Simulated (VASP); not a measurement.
Al5P:

```xyz
6
Lattice="0.0000 3.6400 3.6400 3.6400 0.0000 3.6400 3.6400 3.6400 0.0000" Properties=species:S:1:pos:R:3 pbc="T T T"
Al    5.4600    5.4600    5.4600
Al    4.5435    4.5435    2.7365
Al    4.5435    2.7365    4.5435
Al    2.7365    2.7365    2.7365
Al    2.7365    4.5435    4.5435
P     0.0000    0.0000    0.0000
```

| Property | Result |
| --- | --- |
| Program | VASP 6.6.1 |
| Task | relaxation of cell and atoms |
| Functional | PBE |
| Potentials or basis | VASP PAW PBE potentials, release 64 (Al, P) |
| Cutoff | 600 eV |
| k mesh | 4 × 4 × 4 |
| Occupations | gaussian, width 0.1 eV |
| Spin | no spin polarisation |

At the start: pressure 5.2 GPa; volume 16.08 Å³/atom.

Task: Where does the relaxation end?

Result: Over 3 steps the energy falls by 17.7 meV/atom and the volume is 17.21 Å³/atom (+7.0 %); space group F-43m (No. 216, to 0.05 Å).

The path:
```tsv
step	energy change (eV)	largest force (eV/Å)	pressure (GPa)	volume (Å³)
1	0.0000	0.1241	5.18	96.46
2	-0.1051	0.0296	-0.41	103.90
3	-0.1060	0.0193	0.02	103.24
```

Final structure:
```
Al P
1.0
     0.00000    3.72342    3.72342
     3.72342    0.00000    3.72342
     3.72342    3.72342    0.00000
Al P
5 1
Cartesian
  5.5851 5.5851 5.5851
  4.6509 4.6509 2.7960
  4.6509 2.7960 4.6509
  2.7960 2.7960 2.7960
  2.7960 4.6509 4.6509
  0.0000 0.0000 0.0000
```

Caveat: the k points lie up to 0.37 Å⁻¹ apart in the final cell.

The PBE cell relaxation behind this (6 atoms in its input) took 45 s of wall time on one MPI rank of Intel Xeon Platinum 8259CL (Skylake/Cascade Lake). Launch command: `mpirun -np 1 vasp_std > vasp.out`. The host was shared with other jobs, which can slow a run.

A closer look at the VASP input:

There is a warning in the output of the VASP run above:

```
Your highest band is occupied at some k-points! Unless you are
performing a calculation for an insulator or semiconductor, without
unoccupied bands, you have included TOO FEW BANDS!! Please increase
the parameter NBANDS in file INCAR to ensure that the highest band
is unoccupied at all k-points. It is always recommended to include
a few unoccupied bands to accelerate the convergence of
molecular-dynamics runs (even for insulators or semiconductors),
since the presence of unoccupied bands improves wavefunction
prediction and helps to suppress 'band-crossings'.
```

With 14 bands the highest one wasn't always empty. A run without an empty band can't tell whether further states should be occupied, and if they should, its results are off.

The run was repeated with this line in the INCAR, and nothing else changed:

```
NBANDS = 20
```

The warning no longer appears.

|  | first run | second run |
| --- | --- | --- |
| energy per atom, σ → 0 (eV) | -3.6836 | -3.6860 |
| relaxed volume per atom (Å³) | 17.21 | 17.18 |

With the change the energy per atom falls by 0.0024 eV. As far as this setting goes, the second run's values are the better ones. The other settings and the input cell are as before, and weren't tested.

Both runs used VASP 6.6.1, the later one in a build with local bug fixes that don't change this comparison. The second took 33 s on one core of an Intel Xeon 6975P-C, on a shared host.
